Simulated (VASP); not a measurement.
Input of a VASP 6.6.1 run:

INCAR

```
SYSTEM = HfTi9
PREC = Accurate
ENCUT = 520
EDIFF = 1E-6
ISMEAR = -1
SIGMA = 0.2499
LREAL = Auto
LASPH = .True.
NELM = 60
ALGO = Normal
ISIF = 2
LWAVE = .False.
LCHARG = .True.
GGA = PE
LELF = .True.
LVHAR = .True.
NBANDS = 134
ISYM = 0
```

The input KPOINTS:

```
Automatic mesh
0
Gamma
  1 1 1
  0.25 0.25 0.25
```

Contents of POSCAR:

```
HfTi9
1.0
    7.2123050000      0.3730170000      0.2320640000
    0.3730170000      7.2034180000     -0.0335060000
    0.2320640000     -0.0335060000      7.4116840000
Ti Hf
18 2
Direct
    0.5393413412      0.4317072938      0.6172201993
    0.8299010462      0.7193066115      0.6996774189
    0.0976407489      0.6723683053      0.0984484052
    0.7420432988      0.3865830360      0.8613372231
   -0.0733238311      0.9396189639      0.3280344514
    0.9471233216      0.0824914989      0.9471094199
    0.5797284619      0.0391597559      0.7854611693
    0.5099526055      0.8325312911      0.4266363963
    0.4558302411      0.4959528612      0.1105532302
    0.0268911926      0.3218763371      0.2064308612
    0.2129884347      0.3078180797      0.8124098119
    0.7247605390      0.8286106193      0.0901824198
    0.1471212326      0.9476430795      0.6496131226
    0.8029823388      0.5003925309      0.2868628585
    0.4473477363      0.7176569421      0.8132646384
    0.6548945701      0.1624455773      0.2045067555
    0.2036561680      0.5905575076      0.5298392315
    0.9066484661      0.2616232325      0.5745476303
    0.2943942203      0.9645276141      0.0583067440
    0.2621484809      0.1781893831      0.4461723123
```

Potentials or basis: VASP PAW PBE potentials, release 64 (Ti_sv, Hf_pv).

Run with:

```bash
$ cat potpaw_PBE.64/Ti_sv/POTCAR potpaw_PBE.64/Hf_pv/POTCAR > POTCAR
$ mpirun -np 1 vasp_std > vasp.out
```

What does it give for the pressure?

0.8 GPa.

What does it give for the largest force?

3.293 eV/Å.

Estimate the band gap on the k mesh.

0.06 eV.

Forces in eV/Å, atoms in the order of the input:
```
Ti  -0.810 -0.321 -1.921
Ti   0.367 -0.073 -0.302
Ti  -0.019 -0.737 -0.840
Ti   0.903  0.493  2.651
Ti   0.829  0.224  1.230
Ti  -0.825 -0.997 -0.038
Ti   0.567  1.272 -0.826
Ti   0.244 -0.570  0.256
Ti  -0.767 -0.204  0.605
Ti   1.958 -1.170 -1.337
Ti   0.253  0.724  0.808
Ti  -1.274 -1.521 -1.384
Ti  -0.058 -1.472  1.577
Ti  -2.061  2.427  0.840
Ti  -0.219 -0.362 -0.657
Ti  -1.187  0.658  0.312
Ti  -0.583 -0.554 -1.150
Ti  -0.226 -0.329 -0.061
Hf   0.716  1.327  1.707
Hf   2.190  1.185 -1.469
```

Caveat: the k points lie up to 0.88 Å⁻¹ apart; spin-orbit coupling is left out, which moves the levels of the heavy elements.

Cost: the PBE single point behind this (20 atoms in its input) needed 8.6 min (wall time) on one MPI rank of AMD EPYC 7R13. The host was shared with other jobs.

A closer look at the VASP input:

The output of the VASP run above holds a warning:

```
Your highest band is occupied at some k-points! Unless you are
performing a calculation for an insulator or semiconductor, without
unoccupied bands, you have included TOO FEW BANDS!! Please increase
the parameter NBANDS in file INCAR to ensure that the highest band
is unoccupied at all k-points. It is always recommended to include
a few unoccupied bands to accelerate the convergence of
molecular-dynamics runs (even for insulators or semiconductors),
since the presence of unoccupied bands improves wavefunction
prediction and helps to suppress 'band-crossings'.
```

With 134 bands the highest one wasn't always empty. A run without an empty band can't tell whether further states should be occupied, and if they should, its results are off.

So the calculation was run again with this line in the INCAR, and nothing else changed:

```
NBANDS = 188
```

The warning no longer appears.

|  | first run | second run |
| --- | --- | --- |
| energy per atom, σ → 0 (eV) | -7.6208 | -7.6176 |
| gap on the k mesh (eV) | 0.06 | 0.06 |
| largest force on an atom (eV/Å) | 3.293 | 3.298 |

With the change the energy per atom rises by 0.0032 eV. As far as this setting goes, the second run's values are the better ones. The other settings and the input cell are as before, and weren't tested.

Both runs used VASP 6.6.1, the later one in a build with local bug fixes that don't change this comparison. The second took 195 s on one core of an Intel Xeon Platinum 8259CL, on a shared host.
